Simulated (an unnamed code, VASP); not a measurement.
**Two plane-wave programs on MgO**

The input INCAR:

```
SYSTEM = MgO
ALGO = Normal
EDIFF = 1E-6
ENCUT = 600
GGA_COMPAT = .FALSE.
ISIF = 2
ISMEAR = 0
LASPH = .TRUE.
LCHARG = .FALSE.
LREAL = .FALSE.
LWAVE = .FALSE.
NBANDS = 15
NELM = 120
PREC = Accurate
SIGMA = 0.05
```

The input KPOINTS:

```
k-points
0
G
  10 10 10
  0 0 0
```

File POSCAR:

```
MgO
1.0
   -0.1067575000      2.1351500000      2.1351500000
    2.1351500000     -0.1067575000      2.1351500000
    2.0283925000      2.0283925000      0.0000000000
Mg O
1 1
Direct
    0.0000000000      0.0000000000      0.0000000000
    0.5000000000      0.5000000000      0.5000000000
```

Input for the unnamed code:

```yaml
crystal:
  lattice:
    - [-0.1067575, 2.13515, 2.13515]
    - [2.13515, -0.1067575, 2.13515]
    - [2.0283925, 2.0283925, 0.0]
  atoms:
    - { symbol: Mg, position: [0.0, 0.0, 0.0] }
    - { symbol: O, position: [0.5, 0.5, 0.5] }
basis:
  ecutwfc: 420
kpoints:
  mp_grid: { grid: [10, 10, 10] }
hamiltonian:
  xc: lda
scf:
  occupations: { method: gaussian, width: 0.05 }
output:
  forces: true
  stress: true
  eigenvalues: true
```

Change from the starting cell: strain -0.1000 x Voigt [0, 0, 0, 0, 0, 1], atoms carried along.

Alike in both runs: task single point; functional LDA; k mesh 10 × 10 × 10; occupations gaussian, width 0.05 eV; no spin polarisation.

|  | VASP | unnamed code |
| --- | --- | --- |
| version | VASP 6.6.1 | unnamed code |
| potentials or method | VASP PAW LDA potentials, release 64 (Mg_sv, O), cutoff 600 eV | scalar-relativistic, plane waves, PAW |
| valence electrons in the cell | 16 | 16 |

The unnamed code gave:

- gap on the k mesh at the Fermi level (eV): 3.77
- least direct gap on the mesh (eV): 3.77

Question: Which values does VASP return?

Answer: gap on the k mesh at the Fermi level (eV): 3.80; least direct gap on the mesh (eV): 3.80.

LDA's correlation is that of Perdew and Zunger in VASP and of Perdew and Wang (1992) in the unnamed code.

Noted on VASP's run: the cutoff is short for stress, so the pressure is rough.

Checking the settings:

A setting needs another look in the VASP run above. ENCUT = 600 eV leaves little margin over the default cutoff (ENMAX) of the Mg_sv potential. An incomplete basis shows most in the stress, where it acts as a false pressure (Pulay stress), and so also in a relaxed cell. The usual choice for stresses is about 1.3 times the largest ENMAX.

The run was repeated with this line in the INCAR, all else as before:

```
ENCUT = 650
```

|  | first run | second run |
| --- | --- | --- |
| pressure (GPa) | -11.02 | -11.37 |
| gap on the k mesh (eV) | 3.80 | 3.79 |

With the change the pressure falls by 0.35 GPa. As far as this setting goes, the second run's values are the better ones. The other settings and the input cell are as before, and weren't tested.

Both runs used VASP 6.6.1, the later one in a build with local bug fixes that don't change this comparison.

The VASP run was launched with:

```sh
cat potpaw_LDA.64/Mg_sv/POTCAR potpaw_LDA.64/O/POTCAR > POTCAR
mpirun -np 1 vasp_std > vasp.out
```
